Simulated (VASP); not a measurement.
# Mn in VASP: single point with PBE

Aim: the single point of Mn with PBE.

Program: VASP 6.6.1. These are calculated values, not measurements. Logs are shortened: lines on timing, memory, paths and dates and some standing lists are left out, and cuts for length are marked.

## (1) The cell of the first run

The cell holds a slab with vacuum, 5 atoms: a = 2.732 Å, b = 2.732 Å, c = 23.921 Å, α = 90.00°, β = 90.00°, γ = 120.00°.

## (2) Single point, PBE, collinear spin, ferromagnetic start

File INCAR:

```
  PREC = Accurate
  ENCUT = 520
  EDIFF = 1E-6
  ISMEAR = -1
  SIGMA = 0.05
  LREAL = False
  LASPH = True
  NELM = 150
  ALGO = Normal
  ISIF = 2
  LWAVE = False
  LCHARG = False
  ISPIN = 2
  MAGMOM = 4 4 4 4 4
  LORBIT = 11
  LMAXMIX = 4
  LDIPOL = True
  IDIPOL = 3
  DIPOL = 0.5 0.5 0.500
  GGA = PE
  NBANDS = 44
```

File KPOINTS:

```
Automatic mesh
0
Gamma
  11 11 1
```

File POSCAR:

```
Mn
1.0
    2.7315534957      0.0000000000      0.0000000000
   -1.3657767479      2.3655947191      0.0000000000
    0.0000000000      0.0000000000     23.9212163595
Mn
5
Direct
    0.6666666667      0.3333333333      0.3135292072
    0.3333333333      0.6666666667      0.4067646036
    0.0000000000      0.0000000000      0.5000000000
    0.6666666667      0.3333333333      0.5932353964
    0.3333333333      0.6666666667      0.6864707928
```

Potentials or basis: VASP PAW PBE potentials, release 64 (Mn_pv).

Run with:

```
$ cat potpaw_PBE.64/Mn_pv/POTCAR > POTCAR
$ mpirun -np 1 vasp_std > vasp.out
```

OUTCAR:

```text
PREC = Accurate
   ENCUT = 520
   EDIFF = 1E-6
   ISMEAR = -1
   LREAL = False
   LASPH = True
   NELM = 150
   ISIF = 2
   ISPIN = 2
   LORBIT = 11
   GGA = PE

 ion  position               nearest neighbor table
   1  0.667  0.333  0.314-   2 2.73   2 2.73   2 2.73
   2  0.333  0.667  0.407-   1 2.73   1 2.73   3 2.73   3 2.73   3 2.73   1 2.73
   3  0.000  0.000  0.500-   2 2.73   4 2.73   4 2.73   2 2.73   4 2.73   2 2.73
   4  0.667  0.333  0.593-   5 2.73   5 2.73   3 2.73   3 2.73   3 2.73   5 2.73
   5  0.333  0.667  0.686-   4 2.73   4 2.73   4 2.73

  LATTYP: Found a hexagonal cell.
 ALAT       =     2.7315534957
 C/A-ratio  =     8.7573669698

  Lattice vectors:

 A1 = (   2.7315534957,   0.0000000000,   0.0000000000)
 A2 = (  -1.3657767479,   2.3655947191,   0.0000000000)
 A3 = (   0.0000000000,   0.0000000000,  23.9212163595)

Analysis of symmetry for initial positions (statically):
=====================================================================
 Subroutine PRICEL returns:
 Original cell was already a primitive cell.

 Routine SETGRP: Setting up the symmetry group for a
 hexagonal supercell.

 Subroutine GETGRP returns: Found 12 space group operations
 (whereof 12 operations were pure point group operations)
 out of a pool of 24 trial point group operations.

The static configuration has the point symmetry D_3d.

Analysis of symmetry for dynamics (positions and initial velocities):
=====================================================================
 Subroutine PRICEL returns:
 Original cell was already a primitive cell.

 Routine SETGRP: Setting up the symmetry group for a
 hexagonal supercell.

 Subroutine GETGRP returns: Found 12 space group operations
 (whereof 12 operations were pure point group operations)
 out of a pool of 24 trial point group operations.

The dynamic configuration has the point symmetry D_3d.

Analysis of structural, dynamic, and magnetic symmetry:
=====================================================================
 Subroutine PRICEL returns:
 Original cell was already a primitive cell.

 Routine SETGRP: Setting up the symmetry group for a
 hexagonal supercell.

 Subroutine GETGRP returns: Found 12 space group operations
 (whereof 12 operations were pure point group operations)
 out of a pool of 24 trial point group operations.

The overall configuration has the point symmetry D_3d.

 Subroutine INISYM returns: Found 12 space group operations
 (whereof 12 operations are pure point group operations),
 and found     1 'primitive' translations

----------------------------------------------------------------------------------------

                                     Primitive cell

  volume of cell :     154.5729

  direct lattice vectors                    reciprocal lattice vectors
     2.731553496  0.000000000  0.000000000     0.366092043  0.211363340  0.000000000
    -1.365776748  2.365594719  0.000000000     0.000000000  0.422726679  0.000000000
     0.000000000  0.000000000 23.921216360     0.000000000  0.000000000  0.041803894

  length of vectors
     2.731553496  2.731553496 23.921216360     0.422726679  0.422726679  0.041803894

  position of ions in fractional coordinates (direct lattice)
     0.666666667  0.333333333  0.313529207
     0.333333333  0.666666667  0.406764604
     0.000000000  0.000000000  0.500000000
     0.666666667  0.333333333  0.593235396
     0.333333333  0.666666667  0.686470793

  ion indices of the primitive-cell ions
   primitive index   ion index
                 1           1
                 2           2
                 3           3
                 4           4
                 5           5

----------------------------------------------------------------------------------------

 KPOINTS: Automatic mesh

[... 25 lines left out ...]
  0.090909 -0.000000  0.000000      6.000000
  0.181818  0.000000  0.000000      6.000000
  0.272727  0.000000  0.000000      6.000000
  0.363636  0.000000  0.000000      6.000000
  0.454545 -0.000000  0.000000      6.000000
[... 8 lines left out ...]
  0.272727  0.272727  0.000000      6.000000
  0.363636  0.272727  0.000000      6.000000
   k-points           NKPTS =     16   k-points in BZ     NKDIM =     16   number of bands    NBANDS=     44
   number of dos      NEDOS =    301   number of ions     NIONS =      5
   total plane-waves  NPLWV =  72000
   dimension x,y,z NGX =    20 NGY =   20 NGZ =  180
   dimension x,y,z NGXF=    40 NGYF=   40 NGZF=  360
   ions per type =               5
   NGX,Y,Z   is equivalent  to a cutoff of  12.17, 12.17, 12.51 a.u.
   NGXF,Y,Z  is equivalent  to a cutoff of  24.34, 24.34, 25.02 a.u.
 SYSTEM =  unknown system
   PREC   = accura    normal or accurate (medium, high low for compatibility)
   ISTART =      0    job   : 0-new  1-cont  2-samecut
   ICHARG =      2    charge: 1-file 2-atom 10-const
   ISPIN  =      2    spin polarized calculation?
   LNONCOLLINEAR =      F non collinear calculations
   LSORBIT =      F    spin-orbit coupling
   LASPH  =      T    aspherical Exc in radial PAW
   ENCUT  =  520.0 eV  38.22 Ry    6.18 a.u.   5.08  5.08 44.48*2*pi/ulx,y,z
   NELM   =    150;   NELMIN=  2; NELMDL= -5     # of ELM steps
   EDIFF  = 0.1E-05   stopping-criterion for ELM
   LREAL  =      F    real-space projection
   EDIFFG = 0.1E-04   stopping-criterion for IOM
   NSW    =      0    number of steps for IOM
   IBRION =     -1    ionic relax: 0-MD 1-quasi-New 2-CG
   NFREE  =      0    steps in history (QN), initial steepest desc. (CG)
   ISIF   =      2    stress and relaxation
   ISYM   =      2    0-nonsym 1-usesym 2-fastsym
   POTIM  = 0.5000    time-step for ionic-motion
   TEBEG  =    0.0;   TEEND  =   0.0 temperature during run
   PSTRESS=    0.0 pullay stress
   NELECT =      65.0000    total number of electrons
   NUPDOWN=      -1.0000    fix difference up-down
   EMIN   =  10.00;   EMAX   =-10.00  energy-range for DOS
   EFERMI =   0.00;   METHOD = LEGACY
   ISMEAR =    -1;   SIGMA  =   0.05  broadening in eV -4-tet -1-fermi 0-gaus
   EFERMI_NEDOS =   21; number of points for ismear=-14 and -15
   IALGO  =     38    algorithm
   IMIX   =      4    mixing-type and parameters
     AMIX     =   0.40;   BMIX     =  1.00
     AMIX_MAG =   1.60;   BMIX_MAG =  1.00
  volume/ion in A,a.u.               =      30.91       208.62
  Fermi-wavevector in a.u.,A,eV,Ry     =   1.226502  2.317752 20.467334  1.504307
  Thomas-Fermi vector in A             =   2.361500
   LORBIT       =     11    0 simple, 1 ext, 2 COOP (PROOUT), +10 PAW based schemes
   GGA     = PE    functional components
   LHFCALC =     F    Hartree Fock is set to
   AEXX    =    0.0000 exact exchange contribution
   IVDW    =     0    specifies the selected vdW correction
   LEPSILON=     F    determine dielectric tensor
   LRPA    =     F    only Hartree local field effects (RPA)
 spin polarized calculation
  energy-cutoff  :      520.00
  volume of cell :      154.57
 maximum number of plane-waves:      4197
   NGX = 11   NGY = 11   NGZ = 89

 dipolmoment           0.000000      0.000000      0.000000 electrons x Angstroem

 number of electron      64.9999984 magnetization      17.1583123

 dipolmoment           0.000000      0.000000     -0.000000 electrons x Angstroem

 Free energy of the ion-electron system (eV)
  ---------------------------------------------------
  ext. energy  EPLUGINS =         0.00000000
  ---------------------------------------------------
  free energy    TOTEN  =       -40.85402553 eV

  energy without entropy =      -40.77917931  energy(sigma->0) =      -40.81660242

 E-fermi :   1.3843     XC(G=0):  -6.4884

 val. band max:        1.3694267887   @ k =   0.4545  -0.0000   0.0000
 cond. band min:       1.3911633056   @ k =   0.1818   0.0909   0.0000
 fundamental gap:      0.0217365170
 Fermi energy:         1.3843488219

 spin component 1

 k-point     1 :       0.0000    0.0000    0.0000
  band No.  band energies     occupation
      1     -48.1179      1.00000
      2     -48.1175      1.00000
      3     -47.9207      1.00000
      4     -47.9207      1.00000
      5     -47.9207      1.00000
      6     -47.9207      1.00000
[... 741 lines left out ...]
     43       5.2345      0.00000
     44       5.5816      0.00000
 Fermi energy:         1.3843488219

 spin component 2

 k-point     1 :       0.0000    0.0000    0.0000
  band No.  band energies     occupation
      1     -44.5523      1.00000
      2     -44.4059      1.00000
      3     -44.4059      1.00000
      4     -44.3381      1.00000
      5     -44.2987      1.00000
      6     -44.2167      1.00000
[... 741 lines left out ...]
     43       7.2745      0.00000
     44       7.5546      0.00000

------------------------ aborting loop because EDIFF is reached ----------------------------------------

 vacuum level on the upper side and lower side of the slab       (xc-potential included)        -0.251        -0.251

  FORCE on cell =-STRESS in cart. coord.  units (eV):
  Direction    XX          YY          ZZ          XY          YZ          ZX
  --------------------------------------------------------------------------------------
  -------------------------------------------------------------------------------------
  Total       -2.0227046     -2.0227046     -2.7097521      0.0000000      0.0000000     -0.0000000
  in kB      -20.9657176    -20.9657176    -28.0870956      0.0000000      0.0000000     -0.0000000
  external PRESSURE =     -23.3395103 kB  Pullay stress =       0.0000000 kB

 VOLUME and BASIS-vectors are now :
 -----------------------------------------------------------------------------
  energy-cutoff  :      520.00
  volume of cell :      154.57
      direct lattice vectors                 reciprocal lattice vectors
     2.731553496  0.000000000  0.000000000     0.366092043  0.211363340  0.000000000
    -1.365776748  2.365594719  0.000000000     0.000000000  0.422726679  0.000000000
     0.000000000  0.000000000 23.921216360     0.000000000  0.000000000  0.041803894

 POSITION                                       TOTAL-FORCE (eV/Angst)
 -----------------------------------------------------------------------------------
      1.36578      0.78853      7.50000        -0.000000     -0.000000      0.292890
     -0.00000      1.57706      9.73030        -0.000000     -0.000000      0.018799
      0.00000      0.00000     11.96061         0.000000     -0.000000     -0.000000
      1.36578      0.78853     14.19091         0.000000     -0.000000     -0.018799
     -0.00000      1.57706     16.42122        -0.000000      0.000000     -0.292890
 -----------------------------------------------------------------------------------
    total drift:                                0.000000     -0.000000     -0.000000

  FREE ENERGIE OF THE ION-ELECTRON SYSTEM (eV)
  ---------------------------------------------------
  free  energy   TOTEN  =       -40.8540255341 eV

  energy  without entropy=      -40.7791793052  energy(sigma->0) =      -40.81660242

 vacuum level on the upper side and lower side of the slab         5.171         5.171

 total charge

# of ion       s       p       d       tot
------------------------------------------
    1        0.346   6.189   4.991  11.527
    2        0.336   6.243   4.993  11.572
    3        0.337   6.247   4.983  11.567
    4        0.336   6.243   4.993  11.572
    5        0.346   6.189   4.991  11.527
--------------------------------------------------
tot          1.701  31.111  24.951  57.763

 magnetization (x)

# of ion       s       p       d       tot
------------------------------------------
    1        0.009   0.047   3.576   3.632
    2       -0.007   0.002   3.085   3.080
    3       -0.007   0.002   2.852   2.847
    4       -0.007   0.002   3.085   3.080
    5        0.009   0.047   3.576   3.632
--------------------------------------------------
tot         -0.002   0.098  16.175  16.271
```

Run time: 8.1 min. Hardware: 1 thread of Intel Xeon Platinum 8375C at 2.90GHz (Ice Lake), shared host; peak memory 0.4 GiB.

What came out:

```
Free energy                                           : -40.8540 eV
Largest force                                         : 0.293 eV/Å
Net moment                                            : 17.16 μB per cell
Site moments                                          : Mn +3.63, +3.08, +2.85 (equal values listed once) μB
Valence electrons inside the program's atomic spheres : Mn 11.53, 11.57 (equal values listed once)
```

Forces in eV/Å, atoms in the order of the input:
```
Mn   0.000  0.000  0.293
Mn   0.000  0.000  0.019
Mn   0.000  0.000  0.000
Mn   0.000  0.000 -0.019
Mn   0.000  0.000 -0.293
```

Levels at points of the mesh, in eV from the Fermi level:
Spin up:
| k point | band 38 | band 39 | band 40 | band 41 | band 42 | band 43 | band 44 |
| --- | --- | --- | --- | --- | --- | --- | --- |
| (0.00, 0.00, 0.00) | -1.10 | -1.09 | -0.86 | -0.86 | -0.56 | -0.56 | -0.38 |
Spin down:
```csv
k point,band 21,band 22,band 23,band 24,band 25,band 26,band 27,band 28
"(0.00, 0.00, 0.00)",0.11,0.12,0.40,0.43,0.62,0.80,0.85,0.85
```

Caveat: the highest band isn't always empty, so the run may have too few bands.

Follow-up:

The output of the VASP run above holds a warning:

```
Your highest band is occupied at some k-points! Unless you are
performing a calculation for an insulator or semiconductor, without
unoccupied bands, you have included TOO FEW BANDS!! Please increase
the parameter NBANDS in file INCAR to ensure that the highest band
is unoccupied at all k-points. It is always recommended to include
a few unoccupied bands to accelerate the convergence of
molecular-dynamics runs (even for insulators or semiconductors),
since the presence of unoccupied bands improves wavefunction
prediction and helps to suppress 'band-crossings'.
```

With 44 bands the highest one wasn't always empty. A run without an empty band can't tell whether further states should be occupied, and if they should, its results are off.

So the calculation was run again with this line in the INCAR, and nothing else changed:

```
NBANDS = 62
```

The warning no longer appears.

|  | first run | second run |
| --- | --- | --- |
| energy per atom, σ → 0 (eV) | -8.1633 | -8.1641 |
| pressure (GPa) | -2.33 | -2.13 |
| size of the cell's net moment (μB) | 17.16 | 17.28 |
| largest force on an atom (eV/Å) | 0.293 | 0.274 |

With the change the net moment rises by 0.12 μB and the pressure rises by 0.20 GPa. As far as this setting goes, the second run's values are the better ones. The other settings and the input cell are as before, and weren't tested.

Both runs used VASP 6.6.1, the later one in a build with local bug fixes that don't change this comparison. The second took 7.7 min on one core of an Intel Xeon 6975P-C, on a shared host.
